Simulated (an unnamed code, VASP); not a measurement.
# Cross-check of SiTe2 between VASP and the unnamed code, part 2 of 2

One calculation is typed for both programs; each brings its own data sets. How far apart do they land? The cell is taken from a series of runs on this material, whose earlier steps may have relaxed, scaled, displaced or heated it; both programs get it as it stands.

VASP 6.6.1 and the unnamed code.

So far: The starting structure; VASP: zone-centre phonons, PBEsol.

## Step 3: unnamed code: zone-centre phonons, PBEsol

Level of this step: the unnamed code beside VASP: Kohn-Sham DFT, plane waves, PBEsol (unnamed code).

The unnamed code runs on its PAW soft_1 files.

The same cell, functional, mesh and smearing now go to the unnamed code, which takes its cutoff from its data sets.

The input, input.yaml:

```yaml
crystal:
  lattice:
    - [3.8517940671, 0.0, 0.0]
    - [-1.9258970336, 3.3357515123, 0.0]
    - [0.0, 0.0, 30.424]
  atoms:
    - { symbol: Si, position: [0.0, 0.0, 0.328687878] }
    - { symbol: Te, position: [0.3333333333, 0.6666666667, 0.3809412172] }
    - { symbol: Te, position: [0.6666666667, 0.3333333333, 0.2764345388] }
  periodic: [true, true, false]
kpoints:
  mp_grid: { grid: [15, 15, 1] }
hamiltonian:
  xc: pbesol
  pseudopotentials: { kind: paw, paw: { folder: soft_1 }, xc_functional: pbe }
scf:
  occupations: { method: methfessel_paxton, width: 0.2 }
output:
  eigenvalues: true
phonons:
  method: dfpt
```

Run with:

```
$ dft run input.yaml --threads 8 --pin off --max-ram 16384MiB --backend cpu --events-out ev --progress --plain --runs-dir out
```

Numbers of over 12 decimals in the logs are rounded to 6 here.

The program printed:

```text
Warning: crystal.symmetry: narrowed to the stabiliser of the run's FFT grids — unitary ops 12 → 6. A phonons.method: dfpt run fills in the rows of the dynamical matrix that it does not solve by its symmetry operations, which is exact only for operations that map its FFT grids onto themselves: filled in by any other, the frequencies could depend on the order in which like atoms are typed, or, by more than the grids' own error, on where the crystal sits among the grids' points. Excluded: 6 operations. The run can therefore solve more perturbations, solve them on more k-points, or both, and cost more. [rest of the remark cut]
Engine: dft, aarch64-unknown-linux-gnu
Pseudopotentials: kind: paw
Pseudopotential: Si, paw, valence charge 4, recommended cutoff 420 eV (normal), soft_1/Si.paw
Pseudopotential: Te, paw, valence charge 16, recommended cutoff 420 eV (normal), soft_1/Te.paw
Functional definition: PBEsol
  exchange = pbesol_x
  correlation = pbesol_c
Crystal: 3 atoms, lattice volume = 390.907 Å³
Basis set: ecut = 420 eV, 7625 PW (Γ), exchange–correlation on 54×54×432 points (8 copies of the dense FFT grid, shifted against one another)
Bands: 22, of which v1, the nominal top of the filled ones, is band 18 counted from 1 (17 counted from 0)
Symmetry: 12 space group operations
k-points: 64 of 225 (irreducible under 2 space group operations, time reversal used)
Non-local potential: Si, projectors of the file, l = 0: 2, l = 1: 2, l = 2: 1
Non-local potential: Te, projectors of the file, l = 0: 2, l = 1: 2, l = 2: 2, l = 3: 1
PAW form: soft (Blöchl's): semilocal exchange-correlation on the pseudo side does not see the compensation charge
PAW frozen core: Si, regenerated for the run's functional, and the local potential with it (the file was generated under x = pbe(κ = 0.804, μ = 0.219515), c = pbe(β = 0.066725))
PAW frozen core: Te, regenerated for the run's functional, and the local potential with it (the file was generated under x = pbe(κ = 0.804, μ = 0.219515), c = pbe(β = 0.066725))
PAW one-centre angular grid: Si, 110 points (default); XC on 64 Gauss nodes
PAW one-centre angular grid: Te, 590 points (default); XC on 64 Gauss nodes
Initial density: superposition of atomic densities (neutral atoms: chi_scale 0, normalization atom)
Initial wavefunctions: pseudopotential atomic-orbital guess
Functional: x = pbesol(κ = 0.804, μ = 0.123457), c = pbesol(β = 0.046)
iter 1 solved again at ethr=1.21e-3 eV; its pass at ethr=3.10e-3 eV (dr2=4.36e-1 eV) is discarded
SCF iter   1: F=—  HF=-14424.598525 eV  |F-HF|=—  |Δ(HF+E_count)|=         —  Δρ=9.43e-3  dr2=4.47e-1  ethr=1.21e-3  ⟨swp⟩=1.8  Hψ=13867  notcnv=0
preconditioner: auto → LDOS  [metal: Δε(μ)=0.030 eV  Ē_g=8.366 eV  σ=0.200 eV  W_gap=0.12  n_scr=16 (ndim 8)  ℏωp=7.5 eV  f_vac=0.749  D(μ)=1.62/eV (n_scr^D=8)  β→1.0]
SCF iter   2: F=—  HF=-14424.517454 eV  |F-HF|=—  |Δ(HF+E_count)|=   8.11e-2  S|Δr|=    0.00e0  Δρ=2.66e-3  dr2=7.53e-2  ethr=1.21e-3  ⟨swp⟩=3.7  Hψ=2951  notcnv=0
SCF iter   3: F=—  HF=-14424.508923 eV  |F-HF|=—  |Δ(HF+E_count)|=   8.53e-3  S|Δr|=    0.00e0  Δρ=1.37e-3  dr2=1.64e-2  ethr=2.09e-4  ⟨swp⟩=3.4  Hψ=3554  notcnv=0
SCF iter   4: F=—  HF=-14424.505275 eV  |F-HF|=—  |Δ(HF+E_count)|=   3.65e-3  S|Δr|=    0.00e0  Δρ=2.77e-4  dr2=8.23e-4  ethr=4.57e-5  ⟨swp⟩=3.4  Hψ=3071  notcnv=0
SCF iter   5: F=—  HF=-14424.505143 eV  |F-HF|=—  |Δ(HF+E_count)|=   1.33e-4  S|Δr|=    0.00e0  Δρ=6.93e-5  dr2=3.83e-5  ethr=2.29e-6  ⟨swp⟩=3.6  Hψ=3122  notcnv=0
SCF iter   6: F=—  HF=-14424.505134 eV  |F-HF|=—  |Δ(HF+E_count)|=   8.82e-6  S|Δr|=    0.00e0  Δρ=1.29e-5  dr2=9.54e-7  ethr=1.06e-7  ⟨swp⟩=3.8  Hψ=3610  notcnv=0
SCF iter   7: F=—  HF=-14424.505177 eV  |F-HF|=—  |Δ(HF+E_count)|=   4.33e-5  S|Δr|=    0.00e0  Δρ=1.86e-6  dr2=1.36e-8  ethr=2.65e-9  ⟨swp⟩=2.9  Hψ=2832  notcnv=0
SCF iter   8: F=—  HF=-14424.505177 eV  |F-HF|=—  |Δ(HF+E_count)|=   6.85e-8  S|Δr|=    0.00e0  Δρ=3.79e-7  dr2=5.08e-10  ethr=3.79e-11  ⟨swp⟩=3.9  Hψ=3294  notcnv=0
SCF iter   9: F=—  HF=-14424.505177 eV  |F-HF|=—  |Δ(HF+E_count)|=   6.63e-9  S|Δr|=    0.00e0  Δρ=5.52e-8  dr2=1.61e-11  ethr=1.41e-12  ⟨swp⟩=3.1  Hψ=3005  notcnv=0
SCF iter  10: F=-14424.505177 eV  HF=-14424.505177 eV  |F-HF|=3.64e-12  |Δ(HF+E_count)|=  7.09e-10  S|Δr|=    0.00e0  Δρ=6.51e-9  dr2=2.25e-13  ethr=1.00e-12  ⟨swp⟩=16.1  Hψ=11706  notcnv=0
SCF 1 converged in 10 iterations: F = -14424.505177 eV  dr2 = 2.25e-13
  greatest PAW one-centre occupation: 0.998 electrons in one spin orbital (limit 2), on the Te atom at site 2 (counted from 0), in its partial waves of l = 2
DFPT response loops at Γ: preconditioner auto → none (partly filled bands, converged f_vac=0.753); β = 0.50; Broyden in place of MSR1
SCF converged after 10 iterations
Stability not checked: this state was not tested for a lower state beside it, because cold or Methfessel-Paxton smearing, or corrected tetrahedra, fill the levels in a way that the test cannot read (fill_not_monotonic; see scf.lower_state_search)
Free energy (F): -14424.505177 eV
Harris-Foulkes:  -14424.505177 eV  (|F-HF|=3.64e-12)
Internal energy: -14424.504544 eV  (E = F + TS)
E sigma→0 (E₀):  -14424.505019 eV
Entropy (-TS):   -0.000633 eV (-0.211 meV/atom)
Fermi energy:    -5.149195 eV
Step filling:    the computed levels leave a gap of 0.0354 eV = 0.2 smearing widths at the electron count; against every level under it full and every level over it empty, smearing changes F+E_penalty+E_count by -0.631 meV and its σ→0 estimate by -0.473 meV
--- Per-component energies (eV) ---
  E_band       = -993.382007
  E_kinetic    = 385.207307
  E_local      = -56101.974759  (includes V_loc(G=0)·N_el)
  E_nonlocal   = 157.551513
  E_hartree    = 27805.008948
  E_xc         = -298.394105
  E_vxc        = -250.856121  (∫ρ·V_xc dr)
  E_paw        = -9684.147322  (= ΣΔE_a)
  E_vpaw       = -793.328091  (= ΣTr[D̂ρ^β])
  E_aug_tail   = 0.000211  (compensation charges beyond the density's cutoff)
  E_ewald      = 23311.462481
  E_core_change = 0.781183  (= ΣΔE_core)
  E_smearing   = -0.000633  (= −TS)
  E_closure    = 0.000000  (closes the sum)
  Σ components = -14424.505177   (vs F -14424.505177, Δ=0.00e0)
--- Band table (eV; the first three rows and the last of 64) ---
  k-point 0: bands = [... 14 lower, -5.7732, -5.7732, -5.1891, -5.1891, -3.9800, -2.3036, -1.8755, -1.8755]
  k-point 1: bands = [... 14 lower, -6.4146, -6.0269, -5.4766, -5.0481, -3.5445, -2.1265, -1.8259, -1.8099]
  k-point 2: bands = [... 14 lower, -6.5646, -6.4622, -6.1586, -4.9455, -3.2629, -2.1734, -1.5929, -1.0685]
  k-point 63: bands = [... 14 lower, -8.8225, -7.9565, -6.8534, -5.7423, -3.8815, -1.8919, -0.6230, -0.1023]
--- Phonons (Γ-DFPT): 6 representative perturbations + reference, on 64 of 225 k-points (Σ response iterations 22) ---
  ASR residual: 3.126e-5 → 0.000e0 eV/Å²; symmetrization residual: 2.016e-5 eV/Å²
  The last average, over the group as it would stand without the narrowing to the FFT grids, took up to 2.815e-7 eV/Å² of the zone centre's force constants
  ASR residual per site (eV/Å²): 3.13e-5 1.58e-5 1.52e-5
  Γ frequencies (cm⁻¹): 0.00 0.00 0.00 77.31 77.31 142.22 194.44 194.44 306.09
  non-analytic LO–TO correction: not included (Born effective charges unavailable; polar crystals: no LO–TO splitting at Γ)
```

It took 46 s on 8 threads of Arm Neoverse V2, shared host; peak memory 2.2 GiB.

## Step 4: Comparison

Known differences besides the potentials themselves: the unnamed code cuts the interaction across the vacuum, VASP repeats the sheet with a dipole correction (LDIPOL); the data sets hold 36 valence electrons in the unnamed code (on its PAW soft_1 files) and 16 in VASP; the cutoff is 420 eV in the unnamed code and 500 eV in VASP; the unnamed code makes its cores anew for this functional, VASP keeps those of its PBE data sets. Total energies have different zeros and are not compared.

The two programs side by side:

```
                              quantity  unnamed  VASP  difference
frequency 1 of the sorted lists (cm⁻¹)     0.0  -85.1       +85.1
```

That frequency is where the two lists differ most. Here are all the zone-centre modes by rising frequency (cm⁻¹; imaginary ones negative). Three are rigid translations and should lie at zero:

```
program                                                      modes
 unnamed     0.0, 0.0, 0.0, 77.3, 77.3, 142.2, 194.4, 194.4, 306.1
   VASP  -85.1, -0.1, -0.1, 78.0, 78.0, 142.9, 197.6, 197.6, 279.6
```

Not compared: the zone-centre modes one by one (VASP has an acoustic mode far from zero). Where the cell holds vacuum, a pressure given here is an average over it and none of the material.

## Step 5: Results

```json
{
  "difference in frequency 1 of the sorted lists (zone-centre phonons, PBEsol)": "85 cm⁻¹"
}
```

**Reading.** The difference in frequency 1 of the sorted lists is 85 cm⁻¹ (zone-centre phonons, PBEsol). The data sets hold unlike numbers of valence electrons (36 in the unnamed code and 16 in VASP), so part of the differences may come from the potentials. What causes the difference of the zone-centre phonons, PBEsol pair stays open here. How closely two codes agree says nothing of how well the functional describes the real material.

## Rerun: the dipole correction in a response run

The run discussed here is shown in an earlier part, not in this one.

The input of VASP's phonon run of SiTe2 at PBEsol combines linear response (IBRION = 8) with the dipole correction (LDIPOL). VASP doesn't warn of that, but in this version the combination can spoil the modes that move atoms along the normal. The modes show it: a free slab can be moved in any direction at no cost, so three of them must be zero, yet only two lie within 10 cm⁻¹ of zero.

The rerun leaves the dipole correction out. Changes to INCAR:

```diff
-LDIPOL = .TRUE.
-IDIPOL = 3
-DIPOL = 0.5 0.5 0.329
-LVHAR = .TRUE.
-KPAR = 2
+KPAR = 4
```

KPAR shares the k points among the ranks. Before and after:

| run | LDIPOL |
| --- | --- |
| first run | on |
| rerun | off |
| finite displacements | on |

The modes in cm⁻¹, with imaginary ones negative and each column sorted, so that a row need not be the same vibration throughout:

| no. | first run | rerun | finite displacements | unnamed code, unchanged |
| --- | --- | --- | --- | --- |
| 1 | -85.1 | -0.1 | 0.0 | 0.0 |
| 2 | -0.1 | -0.1 | 0.0 | 0.0 |
| 3 | -0.1 | 0.0 | 0.0 | 0.0 |
| 4 | 78.0 | 78.0 | 78.1 | 77.3 |
| 5 | 78.0 | 78.0 | 78.1 | 77.3 |
| 6 | 142.9 | 142.8 | 142.8 | 142.2 |
| 7 | 197.6 | 197.6 | 197.5 | 194.4 |
| 8 | 197.6 | 197.6 | 197.5 | 194.4 |
| 9 | 279.6 | 308.0 | 308.0 | 306.1 |

Finite displacements (IBRION = 6) are an independent check, and do work with the dipole correction. Row by row, the rerun and that check differ by at most 0.2 cm⁻¹. Differences are taken before rounding. The first run was on 2 MPI ranks of AMD EPYC 9R45 (Zen 5), shared host. The new runs used another build of VASP 6.6.1, on 4 MPI ranks of AMD EPYC (Zen 3) in a virtual machine, shared host.

Row by row, the first run and the rerun differ most at no. 1 (-85.1 against -0.1 cm⁻¹) and no. 9 (279.6 against 308.0 cm⁻¹). Row by row, the rerun and the unnamed code differ by at most 3.3 cm⁻¹. These values supersede the first ones. Other numbers and conclusions above still rest on the first settings, and may be off too.

[Lines on the potential files, build, host, timing and source positions are cut from VASP's logs without a mark.]

[Logs are printed without paths, hosts, clocks, repeated set-up lines and the standing remarks that a program may print on its own settings, such as how far it seeks lower states.]

[Hosts, paths, dates, database ids (printed as entryN), source tags and the programs' standing remarks are cut or masked in the printed files.]

[VASP runs that did not converge can be left out without a line of their own.]
